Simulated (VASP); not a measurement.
# ZnSe (R3m) in VASP: dielectric tensor with r2SCAN

Aim: the dielectric tensor of ZnSe with r2SCAN.

All numbers are computed with VASP 6.6.1; they aren't measurements. Logs are shortened: lines on timing, memory, paths and dates and some standing lists are left out, and cuts for length are marked.

## 1. The cell of the first run

The structure is trigonal, space group R3m (No. 160). Conventional cell: a = 4.126 Å, b = 4.126 Å, c = 9.633 Å, α = 90.00°, β = 90.00°, γ = 120.00°. Zn (site symmetry 3m) has 4 Se at 2.46 to 2.50 Å within 3.2 Å. Se (site symmetry 3m) has 4 Zn at 2.46 to 2.50 Å within 3.2 Å.

## 2. Dielectric tensor, r2SCAN (epitaxial 111 strain +3.0%)

Contents of INCAR:

```
SYSTEM = ZnSe
PREC = Accurate ; ENCUT = 520
EDIFF = 1E-8 ; ISMEAR = 0
SIGMA = 0.01 ; LREAL = .FALSE.
LASPH = .TRUE. ; NELM = 80
ALGO = Normal ; ISIF = 2
LWAVE = .FALSE. ; LCHARG = .FALSE.
METAGGA = R2SCAN ; LMIXTAU = .TRUE.
LCALCEPS = .TRUE.
```

Contents of KPOINTS:

```
regular mesh
0
G
  6 6 6
  0 0 0
```

Contents of POSCAR:

```
ZnSe
1.0
   -0.0910559573      2.8263373476      2.8263373476
    2.8263373476     -0.0910559573      2.8263373476
    2.8263373476      2.8263373476     -0.0910559573
Zn Se
1 1
Direct
   -0.0025818973     -0.0025818973     -0.0025818973
    0.2525818973      0.2525818973      0.2525818973
```

Potentials or basis: VASP PAW PBE potentials, release 64 (Zn, Se).

Launch:

```
$ cat potpaw_PBE.64/Zn/POTCAR potpaw_PBE.64/Se/POTCAR > POTCAR
$ mpirun -np 1 vasp_std > vasp.out
```

OUTCAR:

```text
SYSTEM = ZnSe
   PREC = Accurate
   ENCUT = 520
   EDIFF = 1E-8
   ISMEAR = 0
   LREAL = .FALSE.
   LASPH = .TRUE.
   NELM = 80
   ISIF = 2
   METAGGA = R2SCAN

 ion  position               nearest neighbor table
   1  0.997  0.997  0.997-   2 2.46   2 2.50   2 2.50   2 2.50
   2  0.253  0.253  0.253-   1 2.46   1 2.50   1 2.50   1 2.50

  LATTYP: Found a trigonal (rhomboedric) cell.
 ALAT       =     3.9980816390
 COS(alpha) =     0.4675404167

  Lattice vectors:

 A1 = (  -0.0910559573,   2.8263373476,   2.8263373476)
 A2 = (   2.8263373476,  -0.0910559573,   2.8263373476)
 A3 = (   2.8263373476,   2.8263373476,  -0.0910559573)

Analysis of symmetry for initial positions (statically):
=====================================================================
 Subroutine PRICEL returns:
 Original cell was already a primitive cell.

 Routine SETGRP: Setting up the symmetry group for a
 trigonal (rhombohedral) supercell.

 Subroutine GETGRP returns: Found  6 space group operations
 (whereof  6 operations were pure point group operations)
 out of a pool of 12 trial point group operations.

The static configuration has the point symmetry C_3v.

Analysis of symmetry for dynamics (positions and initial velocities):
=====================================================================
 Subroutine PRICEL returns:
 Original cell was already a primitive cell.

 Routine SETGRP: Setting up the symmetry group for a
 trigonal (rhombohedral) supercell.

 Subroutine GETGRP returns: Found  6 space group operations
 (whereof  6 operations were pure point group operations)
 out of a pool of 12 trial point group operations.

The dynamic configuration has the point symmetry C_3v.

 Subroutine INISYM returns: Found  6 space group operations
 (whereof  6 operations are pure point group operations),
 and found     1 'primitive' translations

----------------------------------------------------------------------------------------

                                     Primitive cell

  volume of cell :      47.3360

  direct lattice vectors                    reciprocal lattice vectors
    -0.091055957  2.826337348  2.826337348    -0.168579909  0.174191838  0.174191838
     2.826337348 -0.091055957  2.826337348     0.174191838 -0.168579909  0.174191838
     2.826337348  2.826337348 -0.091055957     0.174191838  0.174191838 -0.168579909

  length of vectors
     3.998081639  3.998081639  3.998081639     0.298504235  0.298504235  0.298504235

  position of ions in fractional coordinates (direct lattice)
     0.997418103  0.997418103  0.997418103
     0.252581897  0.252581897  0.252581897

  ion indices of the primitive-cell ions
   primitive index   ion index
                 1           1
                 2           2

----------------------------------------------------------------------------------------

 KPOINTS: regular mesh

Automatic generation of k-mesh.
 Grid dimensions read from file:
 generate k-points for:    6    6    6

 Generating k-lattice:

  Cartesian coordinates                     Fractional coordinates (reciprocal lattice)
    -0.028096652  0.029031973  0.029031973     0.166666667  0.000000000  0.000000000
     0.029031973 -0.028096652  0.029031973     0.000000000  0.166666667  0.000000000
     0.029031973  0.029031973 -0.028096652     0.000000000  0.000000000  0.166666667

  Length of vectors
     0.049750706  0.049750706  0.049750706

  Shift w.r.t. Gamma in fractional coordinates (k-lattice)
     0.000000000  0.000000000  0.000000000

 Subroutine IBZKPT returns following result:
 ===========================================

 Found     32 irreducible k-points:

 Following reciprocal coordinates:
            Coordinates               Weight
  0.000000  0.000000  0.000000      1.000000
  0.166667 -0.000000 -0.000000      6.000000
  0.333333 -0.000000 -0.000000      6.000000
  0.500000  0.000000 -0.000000      3.000000
[... 33 lines left out ...]
   ISPIN  =      1    spin polarized calculation?
   LNONCOLLINEAR =      F non collinear calculations
   LSORBIT =      F    spin-orbit coupling
   LASPH  =      T    aspherical Exc in radial PAW
   ENCUT  =  520.0 eV  38.22 Ry    6.18 a.u.   7.43  7.43  7.43*2*pi/ulx,y,z
   NELM   =     80;   NELMIN=  2; NELMDL= -5     # of ELM steps
   EDIFF  = 0.1E-07   stopping-criterion for ELM
   LREAL  =      F    real-space projection
   EDIFFG = 0.1E-06   stopping-criterion for IOM
   NSW    =      0    number of steps for IOM
   IBRION =     -1    ionic relax: 0-MD 1-quasi-New 2-CG
   NFREE  =      0    steps in history (QN), initial steepest desc. (CG)
   ISIF   =      2    stress and relaxation
   ISYM   =      2    0-nonsym 1-usesym 2-fastsym
   POTIM  = 0.5000    time-step for ionic-motion
   TEBEG  =    0.0;   TEEND  =   0.0 temperature during run
   PSTRESS=    0.0 pullay stress
   NELECT =      18.0000    total number of electrons
   NUPDOWN=      -1.0000    fix difference up-down
   EMIN   =  10.00;   EMAX   =-10.00  energy-range for DOS
   EFERMI =   0.00;   METHOD = LEGACY
   ISMEAR =     0;   SIGMA  =   0.01  broadening in eV -4-tet -1-fermi 0-gaus
   EFERMI_NEDOS =   21; number of points for ismear=-14 and -15
   IALGO  =     38    algorithm
   IMIX   =      4    mixing-type and parameters
     AMIX     =   0.40;   BMIX     =  1.00
     AMIX_MAG =   1.60;   BMIX_MAG =  1.00
  volume/ion in A,a.u.               =      23.67       159.72
  Fermi-wavevector in a.u.,A,eV,Ry     =   1.186047  2.241304 19.139421  1.406708
  Thomas-Fermi vector in A             =   2.322228
   LORBIT       =      0    0 simple, 1 ext, 2 COOP (PROOUT), +10 PAW based schemes
   METAGGA = R2SCAN    functional components
   LHFCALC =     F    Hartree Fock is set to
   AEXX    =    0.0000 exact exchange contribution
   IVDW    =     0    specifies the selected vdW correction
   LEPSILON=     F    determine dielectric tensor
   LRPA    =     F    only Hartree local field effects (RPA)
   LRPA       =     F
 non-spin polarized calculation
 Gauss-broadening in eV      SIGMA  =   0.01
  energy-cutoff  :      520.00
  volume of cell :       47.34
 maximum number of plane-waves:      1301
 NGX is ok and might be reduce to    30
   NGX = 15   NGY = 15   NGZ = 15

 number of electron      18.0000007 magnetization

 Free energy of the ion-electron system (eV)
  ---------------------------------------------------
  ext. energy  EPLUGINS =         0.00000000
  ---------------------------------------------------
  free energy    TOTEN  =       -24.87506629 eV

  energy without entropy =      -24.87506629  energy(sigma->0) =      -24.87506629

 E-fermi :   1.2019     XC(G=0):  -9.7298

 val. band max:        1.1199162090   @ k =   0.0000   0.0000   0.0000
 cond. band min:   10000.0000000000   @ k =   0.0000   0.0000   0.0000
 fundamental gap:   9998.8800837910
 Fermi energy:         1.2019342555

 k-point     1 :       0.0000    0.0000    0.0000
  band No.  band energies     occupation
      1     -12.4848      2.00000
      2      -5.5970      2.00000
      3      -5.5962      2.00000
      4      -5.5841      2.00000
      5      -5.2252      2.00000
      6      -5.2252      2.00000
      7       0.8922      2.00000
      8       0.8923      2.00000
      9       1.1199      2.00000
     10   10000.0000      0.00000
     11   10000.0000      0.00000
     12   10000.0000      0.00000
     13   10000.0000      0.00000
[... 354 lines left out ...]
  band No.  band energies     occupation
      1     -11.4757      2.00000
      2      -5.4771      2.00000
      3      -5.3843      2.00000
      4      -5.3060      2.00000
      5      -5.2111      2.00000
      6      -4.9838      2.00000
      7      -3.5671      2.00000
      8      -1.5998      2.00000
      9      -1.3845      2.00000
     10   10000.0000      0.00000
     11   10000.0000      0.00000
     12   10000.0000      0.00000
     13   10000.0000      0.00000

 [... further k-points ...]

------------------------ aborting loop because EDIFF is reached ----------------------------------------

            Ionic dipole moment: p[ion]=(     8.25627     8.25627     8.25627 ) |e| Angst

 Total electronic dipole moment: p[elc]=(     0.10406     0.10406     0.11821 ) |e| Angst

 MACROSCOPIC STATIC DIELECTRIC TENSOR (including local field effects)
 ------------------------------------------------------
           6.317321    -0.090018    -0.090018
          -0.090018     6.317321    -0.090018
          -0.090018    -0.090018     6.317321
 ------------------------------------------------------

 PIEZOELECTRIC TENSOR (including local field effects) (e Angst)
          XX          YY          ZZ          XY          YZ          ZX
  --------------------------------------------------------------------------------
  x    -0.15662     0.11627     0.11627    -0.00022    -2.07621    -0.00023
  y     0.11627    -0.15662     0.11627    -0.00023    -0.00022    -2.07621
  z     0.11627     0.11627    -0.15662    -2.07621    -0.00023    -0.00022

 PIEZOELECTRIC TENSOR (including local field effects) (C/m^2)
          XX          YY          ZZ          XY          YZ          ZX
  --------------------------------------------------------------------------------
  x    -0.05301     0.03935     0.03935    -0.00008    -0.70273    -0.00008
  y     0.03935    -0.05301     0.03935    -0.00008    -0.00008    -0.70273
  z     0.03935     0.03935    -0.05301    -0.70273    -0.00008    -0.00008

 BORN EFFECTIVE CHARGES (including local field effects) (in |e|, cummulative output)
 ---------------------------------------------------------------------------------
 ion    1
    1     2.11651    -0.05096    -0.05096
    2    -0.05096     2.11651    -0.05096
    3    -0.05096    -0.05096     2.11651
 ion    2
    1    -2.11651     0.05096     0.05096
    2     0.05096    -2.11651     0.05096
    3     0.05096     0.05096    -2.11651

  FORCE on cell =-STRESS in cart. coord.  units (eV):
  Direction    XX          YY          ZZ          XY          YZ          ZX
  --------------------------------------------------------------------------------------
  -------------------------------------------------------------------------------------
  Total       -0.6812002     -0.6812002     -0.6812002      0.3618205      0.3618205      0.3618205
  in kB      -23.0565434    -23.0565434    -23.0565434     12.2465152     12.2465152     12.2465152
  external PRESSURE =     -23.0565434 kB  Pullay stress =       0.0000000 kB

 VOLUME and BASIS-vectors are now :
 -----------------------------------------------------------------------------
  energy-cutoff  :      520.00
  volume of cell :       47.34
      direct lattice vectors                 reciprocal lattice vectors
    -0.091055957  2.826337348  2.826337348    -0.168579909  0.174191838  0.174191838
     2.826337348 -0.091055957  2.826337348     0.174191838 -0.168579909  0.174191838
     2.826337348  2.826337348 -0.091055957     0.174191838  0.174191838 -0.168579909

 POSITION                                       TOTAL-FORCE (eV/Angst)
 -----------------------------------------------------------------------------------
      5.54726      5.54726      5.54726         0.003570      0.003570      0.003570
      1.40476      1.40476      1.40476        -0.003570     -0.003570     -0.003570
 -----------------------------------------------------------------------------------
    total drift:                               -0.000153     -0.000153     -0.000153

  FREE ENERGIE OF THE ION-ELECTRON SYSTEM (eV)
  ---------------------------------------------------
  free  energy   TOTEN  =       -24.8750662912 eV

  energy  without entropy=      -24.8750662912  energy(sigma->0) =      -24.87506629
```

It took 27 min on 1 thread of Intel Xeon 6975P-C (Granite Rapids), shared host; peak memory 0.33 GiB.

Results:

```yaml
Band_gap_on_the_k_mesh: 1.52 eV
Electronic_dielectric_tensor_diagonal: 6.32
Born_charges_mean_of_the_diagonal: Zn +2.12; Se -2.12 e
```

Electronic dielectric tensor:
```
 6.32 -0.09 -0.09
-0.09  6.32 -0.09
-0.09 -0.09  6.32
```

Born effective charge tensors (e):
atom 1, Zn
```
 2.12 -0.05 -0.05
-0.05  2.12 -0.05
-0.05 -0.05  2.12
```
atom 2, Se
```
-2.12  0.05  0.05
 0.05 -2.12  0.05
 0.05  0.05 -2.12
```

Dipole moments of the cell (e·Å, modulo the quantum; the electronic one includes what the last applied field induces): ionic 8.256, 8.256, 8.256; electronic 0.104, 0.104, 0.118

Caveat: the cell differs from its parent crystal (epitaxial 111 strain +3.0%); the PAW data sets were made with another functional, which shifts forces and pressure a little.

Where the log of VASP gives a gap of about 10000 eV, its empty bands hold a placeholder energy. The results here don't use that gap.

A closer look at the VASP input:

There is a warning in the output of the VASP run above:

```
One or more components of EFIELD_PEAD are too large for comfort. In
all probability, you are too near to the onset of Zener tunneling.
Possible SOLUTIONS:
) Choose a smaller electric field.
) Use a less dense grid of k-points.
```

The finite field is too strong for this gap and k mesh. Near the onset of Zener tunnelling the polarised state is no longer stable, and the response needn't be linear. A weaker field also needs a tight EDIFF, as the signal shrinks with it.

So the calculation was run again with this line in the INCAR, all else as before:

```
EFIELD_PEAD = 0.002 0.002 0.002
```

The warning no longer appears.

|  | first run | second run |
| --- | --- | --- |
| electronic dielectric constant, mean of the diagonal | 6.32 | 6.33 |
| largest Born charge in size, mean of the diagonal (e) | 2.12 | 2.17 |

With the change the largest Born charge rises by 0.05 e. The weaker field's signal is nearer the noise of the electronic convergence, so the difference is a guide to the uncertainty rather than a correction.

Both runs used VASP 6.6.1, the later one in a build with local bug fixes that don't change this comparison. The second took 11 min on one core of an Intel Xeon 6975P-C, on a shared host.
